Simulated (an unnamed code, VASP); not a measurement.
**Cross-check of W2C between VASP and the unnamed code**

One calculation is typed for both programs; each brings its own data sets. How far apart do they land? The cell is taken from a series of runs on this material, whose earlier steps may have relaxed, scaled, displaced or heated it; both programs get it as it stands.

Main program and level: unnamed code; plane waves, with VASP 6.6.1 beside it; PBE.

## (1) The structure

The cell holds 3 atoms: 1 C and 2 W. Its edges and angles: a = 2.874 Å, b = 2.852 Å, c = 28.600 Å, α = 90.0°, β = 90.0°, γ = 120.2°. Vacuum lies along c.

## (2) the unnamed code: zone-centre phonons, PBE

The unnamed code runs on its PAW soft_1 files.

Second derivatives magnify differences that forces hide, and they need a tight electronic threshold.

File input.yaml:

```yaml
crystal:
  lattice:
    - [2.8739283236, 0.0, 0.0]
    - [-1.4369641618, 2.4640059875, 0.0]
    - [0.0, 0.0, 28.6]
  atoms:
    - { symbol: C, position: [0.0, 0.0, 0.3496503497] }
    - { symbol: W, position: [0.3353766959, 0.6707533918, 0.396333673] }
    - { symbol: W, position: [0.6646233041, 0.3292466082, 0.3029670264] }
  periodic: [true, true, false]
kpoints:
  mp_grid: { grid: [18, 18, 1] }
hamiltonian:
  xc: pbe
  pseudopotentials: { kind: paw, paw: { folder: soft_1 } }
scf:
  occupations: { method: methfessel_paxton, width: 0.2 }
output:
  eigenvalues: true
phonons:
  method: dfpt
```

Launch:

```bash
dft run input.yaml --threads 4 --pin off --max-ram 16384MiB --backend cpu --events-out ev --progress --plain --runs-dir out
```

Numbers of over 12 decimals in the logs are rounded to 6 here.

Output:

```text
Warning: crystal.symmetry: narrowed to the stabiliser of the run's FFT grids — unitary ops 4 → 2. A phonons.method: dfpt run fills in the rows of the dynamical matrix that it does not solve by its symmetry operations, which is exact only for operations that map its FFT grids onto themselves: filled in by any other, the frequencies could depend on the order in which like atoms are typed, or, by more than the grids' own error, on where the crystal sits among the grids' points. Excluded: 2 operations. The run can therefore solve more perturbations, solve them on more k-points, or both, and cost more. [rest of the remark cut]
Engine: dft, aarch64-unknown-linux-gnu
Pseudopotentials: kind: paw
Pseudopotential: C, paw, valence charge 4, recommended cutoff 420 eV (normal), soft_1/C.paw
Pseudopotential: W, paw, valence charge 14, recommended cutoff 420 eV (normal), soft_1/W.paw
Functional definition: PBE
  parameter kappa = 0.804
  parameter beta = 0.066725
  exchange = pbe_x(kappa = kappa, mu = beta*pi^2/3)
  correlation = pbe_c(beta = beta)
Crystal: 3 atoms, lattice volume = 202.527 Å³
Basis set: ecut = 420 eV, 3967 PW (Γ), exchange–correlation on 40×40×384 points (8 copies of the dense FFT grid, shifted against one another)
Bands: 20, of which v1, the nominal top of the filled ones, is band 16 counted from 1 (15 counted from 0)
Symmetry: 4 space group operations
k-points: 91 of 324 (irreducible under 2 space group operations, time reversal used)
Non-local potential: C, projectors of the file, l = 0: 2, l = 1: 2, l = 2: 1
Non-local potential: W, projectors of the file, l = 0: 3, l = 1: 2, l = 2: 2, l = 3: 1
PAW form: soft (Blöchl's): semilocal exchange-correlation on the pseudo side does not see the compensation charge
PAW one-centre angular grid: C, 110 points (default); XC on 64 Gauss nodes
PAW one-centre angular grid: W, 590 points (default); XC on 64 Gauss nodes
Initial density: superposition of atomic densities (neutral atoms: chi_scale 0, normalization atom)
Initial wavefunctions: pseudopotential atomic-orbital guess
Functional: x = pbe(κ = 0.804, μ = 0.219515), c = pbe(β = 0.066725)
SCF iter   1: F=—  HF=-21022.479786 eV  |F-HF|=—  |Δ(HF+E_count)|=         —  Δρ=5.44e-2  dr2=1.35e1  ethr=3.10e-3  ⟨swp⟩=11.9  Hψ=33135  notcnv=0
automatic band count: the SCF goes on with 24 bands, as 20 were too few: they end inside the smearing window of the response
preconditioner: auto → LDOS  [metal: Δε(μ)=0.020 eV  Ē_g=9.438 eV  σ=0.200 eV  W_gap=0.08  n_scr=18 (ndim 8)  ℏωp=10.4 eV  f_vac=0.736  D(μ)=1.37/eV (n_scr^D=10)  β→1.0]
SCF iter   2: F=—  HF=-21025.316003 eV  |F-HF|=—  |Δ(HF+E_count)|=    2.84e0  S|Δr|=    0.00e0  Δρ=7.54e-2  dr2=3.00e1  ethr=3.10e-3  ⟨swp⟩=5.4  Hψ=7604  notcnv=0  defer=235
SCF iter   3: F=—  HF=-21020.054513 eV  |F-HF|=—  |Δ(HF+E_count)|=    5.26e0  S|Δr|=    0.00e0  Δρ=2.22e-2  dr2=1.89e0  ethr=3.10e-3  ⟨swp⟩=4.5  Hψ=6678  notcnv=0  defer=188
SCF iter   4: F=—  HF=-21019.713728 eV  |F-HF|=—  |Δ(HF+E_count)|=   3.41e-1  S|Δr|=    0.00e0  Δρ=2.54e-3  dr2=1.25e-2  ethr=3.10e-3  ⟨swp⟩=3.2  Hψ=4884  notcnv=0  defer=238
SCF iter   5: F=—  HF=-21019.717739 eV  |F-HF|=—  |Δ(HF+E_count)|=   4.01e-3  S|Δr|=    0.00e0  Δρ=8.86e-4  dr2=9.28e-4  ethr=3.91e-5  ⟨swp⟩=3.6  Hψ=4717  notcnv=0  defer=239
SCF iter   6: F=—  HF=-21019.717787 eV  |F-HF|=—  |Δ(HF+E_count)|=   4.81e-5  S|Δr|=    0.00e0  Δρ=3.27e-4  dr2=1.20e-4  ethr=2.90e-6  ⟨swp⟩=4.2  Hψ=4719  notcnv=0  defer=239
SCF iter   7: F=—  HF=-21019.717892 eV  |F-HF|=—  |Δ(HF+E_count)|=   1.06e-4  S|Δr|=    0.00e0  Δρ=6.24e-5  dr2=5.13e-6  ethr=3.75e-7  ⟨swp⟩=3.7  Hψ=4275  notcnv=0  defer=239
SCF iter   8: F=—  HF=-21019.717894 eV  |F-HF|=—  |Δ(HF+E_count)|=   1.16e-6  S|Δr|=    0.00e0  Δρ=1.56e-5  dr2=4.83e-7  ethr=1.60e-8  ⟨swp⟩=4.0  Hψ=4921  notcnv=0  defer=239
SCF iter   9: F=—  HF=-21019.718022 eV  |F-HF|=—  |Δ(HF+E_count)|=   1.29e-4  S|Δr|=    0.00e0  Δρ=5.73e-6  dr2=3.14e-8  ethr=1.51e-9  ⟨swp⟩=3.9  Hψ=4509  notcnv=0  defer=239
SCF iter  10: F=—  HF=-21019.718022 eV  |F-HF|=—  |Δ(HF+E_count)|=   5.20e-8  S|Δr|=    0.00e0  Δρ=7.89e-7  dr2=1.05e-9  ethr=9.81e-11  ⟨swp⟩=4.0  Hψ=4973  notcnv=0  defer=239
SCF iter  11: F=—  HF=-21019.718022 eV  |F-HF|=—  |Δ(HF+E_count)|=   1.48e-9  S|Δr|=    0.00e0  Δρ=1.75e-7  dr2=4.01e-11  ethr=3.29e-12  ⟨swp⟩=4.1  Hψ=4654  notcnv=0  defer=239
SCF iter  12: F=-21019.718022 eV  HF=-21019.718022 eV  |F-HF|=3.64e-12  |Δ(HF+E_count)|=  2.36e-10  S|Δr|=    0.00e0  Δρ=2.26e-8  dr2=8.13e-13  ethr=1.00e-12  ⟨swp⟩=25.7  Hψ=22336  notcnv=0
SCF 1 converged in 12 iterations: F = -21019.718022 eV  dr2 = 8.13e-13
  greatest PAW one-centre occupation: 0.999 electrons in one spin orbital (limit 2), on the W atom at site 2 (counted from 0), in its partial waves of l = 0
DFPT response loops at Γ: preconditioner auto → none (partly filled bands, converged f_vac=0.742); β = 0.50; Broyden in place of MSR1
SCF converged after 12 iterations
Stability not checked: this state was not tested for a lower state beside it, because cold or Methfessel-Paxton smearing, or corrected tetrahedra, fill the levels in a way that the test cannot read (fill_not_monotonic; see scf.lower_state_search)
Free energy (F): -21019.718022 eV
Harris-Foulkes:  -21019.718022 eV  (|F-HF|=3.64e-12)
Internal energy: -21019.716468 eV  (E = F + TS)
E sigma→0 (E₀):  -21019.717634 eV
Entropy (-TS):   -0.001554 eV (-0.518 meV/atom)
Fermi energy:    -5.181807 eV
Step filling:    the computed levels leave a gap of 0.0022 eV = 0.0 smearing widths at the electron count; against every level under it full and every level over it empty, smearing changes F+E_penalty+E_count by -2.512 meV and its σ→0 estimate by -2.124 meV
--- Per-component energies (eV) ---
  E_band       = -997.491326
  E_kinetic    = 928.845852
  E_local      = -74703.272061  (includes V_loc(G=0)·N_el)
  E_nonlocal   = -26.891783
  E_hartree    = 36826.933721
  E_xc         = -580.515217
  E_vxc        = -518.137762  (∫ρ·V_xc dr)
  E_paw        = -17255.316593  (= ΣΔE_a)
  E_vpaw       = -331.903417  (= ΣTr[D̂ρ^β])
  E_aug_tail   = 0.000311  (compensation charges beyond the density's cutoff)
  E_ewald      = 33790.499302
  E_smearing   = -0.001554  (= −TS)
  E_closure    = 0.000000  (closes the sum)
  Σ components = -21019.718022   (vs F -21019.718022, Δ=0.00e0)
--- Band table (eV; the first three rows and the last of 91) ---
  k-point 0: bands = [... 12 lower, -8.9409, -6.2044, -6.1377, -6.0710, -5.8493, -3.8463, -3.8165, -3.6630, ... 4 higher]
  k-point 1: bands = [... 12 lower, -8.9344, -6.2904, -6.0749, -6.0289, -5.9619, -4.2278, -4.0832, -3.4156, ... 4 higher]
  k-point 2: bands = [... 12 lower, -8.7511, -6.5461, -6.5195, -5.8966, -5.6394, -4.4943, -4.2882, -3.4031, ... 4 higher]
  k-point 90: bands = [... 12 lower, -7.6151, -6.8078, -6.5786, -5.8228, -4.2987, -3.3480, -2.1877, -1.1023, ... 4 higher]
--- Phonons (Γ-DFPT): 9 representative perturbations + reference, on 91 of 324 k-points (Σ response iterations 46) ---
  ASR residual: 1.502e-5 → 0.000e0 eV/Å²; symmetrization residual: 9.711e-6 eV/Å²
  The last average, over the group as it would stand without the narrowing to the FFT grids, took up to 1.275e-6 eV/Å² of the zone centre's force constants
  ASR residual per site (eV/Å²): 1.40e-5 1.50e-5 1.42e-5
  Γ frequencies (cm⁻¹): 0.00 0.00 0.00 92.62 95.88 162.66 573.95 577.33 717.69
  non-analytic LO–TO correction: not included (Born effective charges unavailable; polar crystals: no LO–TO splitting at Γ)
```

Wall time 1.8 min (4 threads of Arm Neoverse V2, shared host); peak memory 1.4 GiB.

The column dr2 measures how far the density is from self-consistency, as an energy; F and HF (Harris–Foulkes) agree once it is small.

[end of part 1 of 2]

[Lines on the potential files, build, host, timing and source positions are cut from VASP's logs without a mark.]

[Logs are printed without paths, hosts, clocks, repeated set-up lines and the standing remarks that a program may print on its own settings, such as how far it seeks lower states.]

[Hosts, paths, dates, database ids (printed as entryN), source tags and the programs' standing remarks are cut or masked in the printed files.]

[VASP runs that did not converge can be left out without a line of their own.]
